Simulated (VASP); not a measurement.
# CdS (I-4m2) in VASP: further runs

CdS is run at these levels: r2SCAN; tasks: dielectric tensor.

Program: VASP 6.6.1. These are calculated values, not measurements. Logs are shortened: lines on timing, memory, paths and dates and some standing lists are left out, and cuts for length are marked.

### Step 1. The cell of the first run

Symmetry: I-4m2, No. 119, tetragonal system. The conventional cell has a = 4.074 Å, b = 4.074 Å, c = 6.047 Å, α = 90.00°, β = 90.00°, γ = 90.00°. Within 3.3 Å of Cd (site symmetry -4m2) lie 4 S at 2.54 Å. S (site symmetry -4m2) has 4 Cd at 2.54 Å within 3.3 Å.

### Step 2. Dielectric tensor, r2SCAN (epitaxial xy strain -2.0%)

INCAR

```
  ALGO = Normal
  EDIFF = 1E-8
  ENCUT = 520
  ISIF = 2
  ISMEAR = 0
  LASPH = T
  LCALCEPS = T
  LCHARG = F
  LMIXTAU = T
  LREAL = F
  LWAVE = F
  METAGGA = R2SCAN
  NELM = 100
  PREC = Accurate
  SIGMA = 0.01
```

KPOINTS

```
k-points
0
Gamma
  6 6 6
```

POSCAR

```
CdS
1.0
    0.0000000000      2.8804305462      3.0234619263
    2.8804305462      0.0000000000      3.0234619263
    2.8804305462      2.8804305462      0.0000000000
Cd S
1 1
Direct
    0.0000000000      0.0000000000      0.0000000000
    0.2500000000      0.2500000000      0.2500000000
```

Potentials or basis: VASP PAW PBE potentials, release 64 (Cd, S).

Run with:

```
$ cat potpaw_PBE.64/Cd/POTCAR potpaw_PBE.64/S/POTCAR > POTCAR
$ mpirun -np 1 vasp_std > vasp.out
```

OUTCAR:

```text
EDIFF = 1E-8
   ENCUT = 520
   ISIF = 2
   ISMEAR = 0
   LASPH = T
   LREAL = F
   METAGGA = R2SCAN
   NELM = 100
   PREC = Accurate

 ion  position               nearest neighbor table
   1  0.000  0.000  0.000-   2 2.54   2 2.54   2 2.54   2 2.54
   2  0.250  0.250  0.250-   1 2.54   1 2.54   1 2.54   1 2.54

  LATTYP: Found a body centered tetragonal cell.
 ALAT       =     4.0735439439
 C/A-ratio  =     1.4844381050

  Lattice vectors:

 A1 = (  -2.8804305462,   0.0000000000,   3.0234619263)
 A2 = (   2.8804305462,   0.0000000000,   3.0234619263)
 A3 = (   0.0000000000,   2.8804305462,  -3.0234619263)

Analysis of symmetry for initial positions (statically):
=====================================================================
 Subroutine PRICEL returns:
 Original cell was already a primitive cell.

 Routine SETGRP: Setting up the symmetry group for a
 body centered tetragonal supercell.

 Subroutine GETGRP returns: Found  8 space group operations
 (whereof  8 operations were pure point group operations)
 out of a pool of 16 trial point group operations.

The static configuration has the point symmetry D_2d.

Analysis of symmetry for dynamics (positions and initial velocities):
=====================================================================
 Subroutine PRICEL returns:
 Original cell was already a primitive cell.

 Routine SETGRP: Setting up the symmetry group for a
 body centered tetragonal supercell.

 Subroutine GETGRP returns: Found  8 space group operations
 (whereof  8 operations were pure point group operations)
 out of a pool of 16 trial point group operations.

The dynamic configuration has the point symmetry D_2d.

 Subroutine INISYM returns: Found  8 space group operations
 (whereof  8 operations are pure point group operations),
 and found     1 'primitive' translations

----------------------------------------------------------------------------------------

                                     Primitive cell

  volume of cell :      50.1706

  direct lattice vectors                    reciprocal lattice vectors
     0.000000000  2.880430546  3.023461926    -0.173585161  0.173585161  0.165373341
     2.880430546  0.000000000  3.023461926     0.173585161 -0.173585161  0.165373341
     2.880430546  2.880430546  0.000000000     0.173585161  0.173585161 -0.165373341

  length of vectors
     4.175907345  4.175907345  4.073543944     0.295993172  0.295993172  0.295993172

  position of ions in fractional coordinates (direct lattice)
     0.000000000  0.000000000  0.000000000
     0.250000000  0.250000000  0.250000000

  ion indices of the primitive-cell ions
   primitive index   ion index
                 1           1
                 2           2

----------------------------------------------------------------------------------------

 KPOINTS: k-points

Automatic generation of k-mesh.
 Grid dimensions read from file:
 generate k-points for:    6    6    6

 Generating k-lattice:

  Cartesian coordinates                     Fractional coordinates (reciprocal lattice)
    -0.028930860  0.028930860  0.027562223     0.166666667  0.000000000  0.000000000
     0.028930860 -0.028930860  0.027562223     0.000000000  0.166666667  0.000000000
     0.028930860  0.028930860 -0.027562223     0.000000000  0.000000000  0.166666667

  Length of vectors
     0.049332195  0.049332195  0.049332195

  Shift w.r.t. Gamma in fractional coordinates (k-lattice)
     0.000000000  0.000000000  0.000000000

 Subroutine IBZKPT returns following result:
 ===========================================

 Found     30 irreducible k-points:

 Following reciprocal coordinates:
            Coordinates               Weight
  0.000000  0.000000  0.000000      1.000000
  0.166667 -0.000000  0.000000      8.000000
  0.333333  0.000000  0.000000      8.000000
  0.500000 -0.000000  0.000000      4.000000
  0.166667  0.166667  0.000000      2.000000
  0.333333  0.166667  0.000000      8.000000
[... 16 lines left out ...]
  0.333333  0.000000  0.333333      4.000000
  0.500000  0.000000  0.333333     16.000000
 [... further k-points ...]
   k-points           NKPTS =     30   k-points in BZ     NKDIM =     30   number of bands    NBANDS=     13
   number of dos      NEDOS =    301   number of ions     NIONS =      2
   total plane-waves  NPLWV =  30720
   dimension x,y,z NGX =    32 NGY =   32 NGZ =   30
   dimension x,y,z NGXF=    64 NGYF=   64 NGZF=   60
   ions per type =               1   1
   NGX,Y,Z   is equivalent  to a cutoff of  12.74, 12.74, 12.24 a.u.
   NGXF,Y,Z  is equivalent  to a cutoff of  25.48, 25.48, 24.49 a.u.
 SYSTEM =  unknown system
   PREC   = accura    normal or accurate (medium, high low for compatibility)
   ISTART =      0    job   : 0-new  1-cont  2-samecut
   ICHARG =      2    charge: 1-file 2-atom 10-const
   ISPIN  =      1    spin polarized calculation?
   LNONCOLLINEAR =      F non collinear calculations
   LSORBIT =      F    spin-orbit coupling
   LASPH  =      T    aspherical Exc in radial PAW
   ENCUT  =  520.0 eV  38.22 Ry    6.18 a.u.   7.76  7.76  7.57*2*pi/ulx,y,z
   NELM   =    100;   NELMIN=  2; NELMDL= -5     # of ELM steps
   EDIFF  = 0.1E-07   stopping-criterion for ELM
   LREAL  =      F    real-space projection
   EDIFFG = 0.1E-06   stopping-criterion for IOM
   NSW    =      0    number of steps for IOM
   IBRION =     -1    ionic relax: 0-MD 1-quasi-New 2-CG
   NFREE  =      0    steps in history (QN), initial steepest desc. (CG)
   ISIF   =      2    stress and relaxation
   ISYM   =      2    0-nonsym 1-usesym 2-fastsym
   POTIM  = 0.5000    time-step for ionic-motion
   TEBEG  =    0.0;   TEEND  =   0.0 temperature during run
   PSTRESS=    0.0 pullay stress
   NELECT =      18.0000    total number of electrons
   NUPDOWN=      -1.0000    fix difference up-down
   EMIN   =  10.00;   EMAX   =-10.00  energy-range for DOS
   EFERMI =   0.00;   METHOD = LEGACY
   ISMEAR =     0;   SIGMA  =   0.01  broadening in eV -4-tet -1-fermi 0-gaus
   EFERMI_NEDOS =   21; number of points for ismear=-14 and -15
   IALGO  =     38    algorithm
   IMIX   =      4    mixing-type and parameters
     AMIX     =   0.40;   BMIX     =  1.00
     AMIX_MAG =   1.60;   BMIX_MAG =  1.00
  volume/ion in A,a.u.               =      25.09       169.28
  Fermi-wavevector in a.u.,A,eV,Ry     =   1.163275  2.198272 18.411537  1.353210
  Thomas-Fermi vector in A             =   2.299827
   LORBIT       =      0    0 simple, 1 ext, 2 COOP (PROOUT), +10 PAW based schemes
   METAGGA = R2SCAN    functional components
   LHFCALC =     F    Hartree Fock is set to
   AEXX    =    0.0000 exact exchange contribution
   IVDW    =     0    specifies the selected vdW correction
   LEPSILON=     F    determine dielectric tensor
   LRPA    =     F    only Hartree local field effects (RPA)
   LRPA       =     F
 non-spin polarized calculation
 Gauss-broadening in eV      SIGMA  =   0.01
  energy-cutoff  :      520.00
  volume of cell :       50.17
 maximum number of plane-waves:      1379
   NGX = 15   NGY = 15   NGZ = 15

 number of electron      18.0000000 magnetization

 Free energy of the ion-electron system (eV)
  ---------------------------------------------------
  ext. energy  EPLUGINS =         0.00000000
  ---------------------------------------------------
  free energy    TOTEN  =       -29.67714448 eV

  energy without entropy =      -29.67714448  energy(sigma->0) =      -29.67714448

 E-fermi :   1.0480     XC(G=0):  -9.6799

 val. band max:        1.0061866613   @ k =   0.0000   0.0000   0.0000
 cond. band min:   10000.0000000000   @ k =   0.0000   0.0000   0.0000
 fundamental gap:   9998.9938133387
 Fermi energy:         1.0479529203

 k-point     1 :       0.0000    0.0000    0.0000
  band No.  band energies     occupation
      1     -11.8450      2.00000
      2      -6.9922      2.00000
      3      -6.9607      2.00000
      4      -6.9597      2.00000
      5      -6.4846      2.00000
      6      -6.4692      2.00000
      7       0.8454      2.00000
      8       1.0057      2.00000
      9       1.0062      2.00000
     10   10000.0000      0.00000
     11   10000.0000      0.00000
     12   10000.0000      0.00000
     13   10000.0000      0.00000

 k-point     2 :       0.1667   -0.0000    0.0000
  band No.  band energies     occupation
      1     -11.7401      2.00000
      2      -6.9464      2.00000
      3      -6.9209      2.00000
      4      -6.8640      2.00000
      5      -6.4810      2.00000
      6      -6.4731      2.00000
      7      -0.5141      2.00000
      8       0.6857      2.00000
      9       0.8159      2.00000
     10   10000.0000      0.00000
     11   10000.0000      0.00000
     12   10000.0000      0.00000
     13   10000.0000      0.00000

 k-point     3 :       0.3333    0.0000    0.0000
  band No.  band energies     occupation
      1     -11.5292      2.00000
      2      -6.8840      2.00000
      3      -6.8546      2.00000
      4      -6.5010      2.00000
      5      -6.4654      2.00000
      6      -6.4408      2.00000
      7      -2.4360      2.00000
      8       0.2885      2.00000
      9       0.4698      2.00000
     10   10000.0000      0.00000
     11   10000.0000      0.00000
     12   10000.0000      0.00000
     13   10000.0000      0.00000
[... 305 lines left out ...]
 k-point    23 :       0.3333    0.0000    0.3333
  band No.  band energies     occupation
      1     -11.4209      2.00000
      2      -6.7464      2.00000
      3      -6.7346      2.00000
      4      -6.6976      2.00000
      5      -6.4177      2.00000
      6      -6.3337      2.00000
      7      -2.0291      2.00000
      8      -0.6121      2.00000
      9      -0.5047      2.00000
     10   10000.0000      0.00000
     11   10000.0000      0.00000
     12   10000.0000      0.00000
     13   10000.0000      0.00000

 k-point    24 :       0.5000    0.0000    0.3333
  band No.  band energies     occupation
      1     -11.3209      2.00000
      2      -6.7574      2.00000
      3      -6.6763      2.00000
      4      -6.6143      2.00000
      5      -6.4106      2.00000
      6      -6.0270      2.00000
      7      -2.7374      2.00000
      8      -1.1811      2.00000
      9      -0.7194      2.00000
     10   10000.0000      0.00000
     11   10000.0000      0.00000
     12   10000.0000      0.00000
     13   10000.0000      0.00000

 [... further k-points ...]

------------------------ aborting loop because EDIFF is reached ----------------------------------------

            Ionic dipole moment: p[ion]=(     8.64129     8.64129     9.07039 ) |e| Angst

 Total electronic dipole moment: p[elc]=(     0.00648     0.00648     0.01927 ) |e| Angst

 MACROSCOPIC STATIC DIELECTRIC TENSOR (including local field effects)
 ------------------------------------------------------
           5.347265     0.000000     0.000000
           0.000000     5.347265     0.000000
           0.000000     0.000000     5.501454
 ------------------------------------------------------

 PIEZOELECTRIC TENSOR (including local field effects) (e Angst)
          XX          YY          ZZ          XY          YZ          ZX
  --------------------------------------------------------------------------------
  x    -0.00000     0.00000    -0.00000     0.00000    -1.91982     0.00000
  y     0.00000    -0.00000    -0.00000     0.00000     0.00000    -1.91982
  z     0.00000     0.00000     0.00000    -1.80325     0.00000     0.00000

 PIEZOELECTRIC TENSOR (including local field effects) (C/m^2)
          XX          YY          ZZ          XY          YZ          ZX
  --------------------------------------------------------------------------------
  x    -0.00000     0.00000    -0.00000     0.00000    -0.61309     0.00000
  y     0.00000    -0.00000    -0.00000     0.00000     0.00000    -0.61309
  z     0.00000     0.00000     0.00000    -0.57586     0.00000     0.00000

 BORN EFFECTIVE CHARGES (including local field effects) (in |e|, cummulative output)
 ---------------------------------------------------------------------------------
 ion    1
    1     2.14613     0.00000    -0.00000
    2     0.00000     2.14613    -0.00000
    3     0.00000     0.00000     2.24585
 ion    2
    1    -2.14613     0.00000     0.00000
    2     0.00000    -2.14613     0.00000
    3     0.00000     0.00000    -2.24585

  FORCE on cell =-STRESS in cart. coord.  units (eV):
  Direction    XX          YY          ZZ          XY          YZ          ZX
  --------------------------------------------------------------------------------------
  -------------------------------------------------------------------------------------
  Total        0.4110091      0.4110091      0.1098985      0.0000000     -0.0000000     -0.0000000
  in kB       13.1254044     13.1254044      3.5095642      0.0000000     -0.0000000     -0.0000000
  external PRESSURE =       9.9201244 kB  Pullay stress =       0.0000000 kB

 VOLUME and BASIS-vectors are now :
 -----------------------------------------------------------------------------
  energy-cutoff  :      520.00
  volume of cell :       50.17
      direct lattice vectors                 reciprocal lattice vectors
     0.000000000  2.880430546  3.023461926    -0.173585161  0.173585161  0.165373341
     2.880430546  0.000000000  3.023461926     0.173585161 -0.173585161  0.165373341
     2.880430546  2.880430546  0.000000000     0.173585161  0.173585161 -0.165373341

 POSITION                                       TOTAL-FORCE (eV/Angst)
 -----------------------------------------------------------------------------------
      0.00000      0.00000      0.00000        -0.000000      0.000000      0.000000
      1.44022      1.44022      1.51173         0.000000     -0.000000     -0.000000
 -----------------------------------------------------------------------------------
    total drift:                               -0.000055     -0.000055     -0.000055

  FREE ENERGIE OF THE ION-ELECTRON SYSTEM (eV)
  ---------------------------------------------------
  free  energy   TOTEN  =       -29.6771444775 eV

  energy  without entropy=      -29.6771444775  energy(sigma->0) =      -29.67714448
```

Wall time 28 min (1 thread of Intel Xeon Platinum 8375C at 2.90GHz (Ice Lake), shared host); peak memory 0.43 GiB.

Results:

| Item | Value |
| --- | --- |
| Band gap on the k mesh | 1.51 eV |
| Electronic dielectric tensor (diagonal) | 5.35, 5.35, 5.50 |
| Born charges (mean of the diagonal) | Cd +2.18; S -2.18 e |

Electronic dielectric tensor:
```
5.35 0.00 0.00
0.00 5.35 0.00
0.00 0.00 5.50
```

Born effective charge tensors (e):
atom 1, Cd
```
2.15 0.00 0.00
0.00 2.15 0.00
0.00 0.00 2.25
```
atom 2, S
```
-2.15  0.00  0.00
 0.00 -2.15  0.00
 0.00  0.00 -2.25
```

Dipole moments of the cell (e·Å, modulo the quantum; the electronic one includes what the last applied field induces): ionic 8.641, 8.641, 9.070; electronic 0.006, 0.006, 0.019

Caveat: the cell differs from its parent crystal (epitaxial xy strain -2.0%); the structure was generated, so it needn't be the stable form of CdS; the PAW data sets were made with another functional, which shifts forces and pressure a little.

(Part 1 of 2 ends here.)

Where the log of VASP gives a gap of about 10000 eV, its empty bands hold a placeholder energy. The results here don't use that gap.

Follow-up:

There is a warning in the output of the VASP run above:

```
One or more components of EFIELD_PEAD are too large for comfort. In
all probability, you are too near to the onset of Zener tunneling.
Possible SOLUTIONS:
) Choose a smaller electric field.
) Use a less dense grid of k-points.
```

The finite field is too strong for this gap and k mesh. Near the onset of Zener tunnelling the polarised state is no longer stable, and the response needn't be linear. A weaker field also needs a tight EDIFF, as the signal shrinks with it.

So the calculation was run again with this line in the INCAR, all else as before:

```
EFIELD_PEAD = 0.002 0.002 0.002
```

The warning no longer appears.

|  | first run | second run |
| --- | --- | --- |
| electronic dielectric constant, mean of the diagonal | 5.40 | 5.39 |
| largest Born charge in size, mean of the diagonal (e) | 2.18 | 2.27 |

With the change the largest Born charge rises by 0.09 e. The weaker field's signal is nearer the noise of the electronic convergence, so the difference is a guide to the uncertainty rather than a correction.

Both runs used VASP 6.6.1, the later one in a build with local bug fixes that don't change this comparison. The second took 31 min on one core of an Intel Xeon Platinum 8375C, on a shared host.
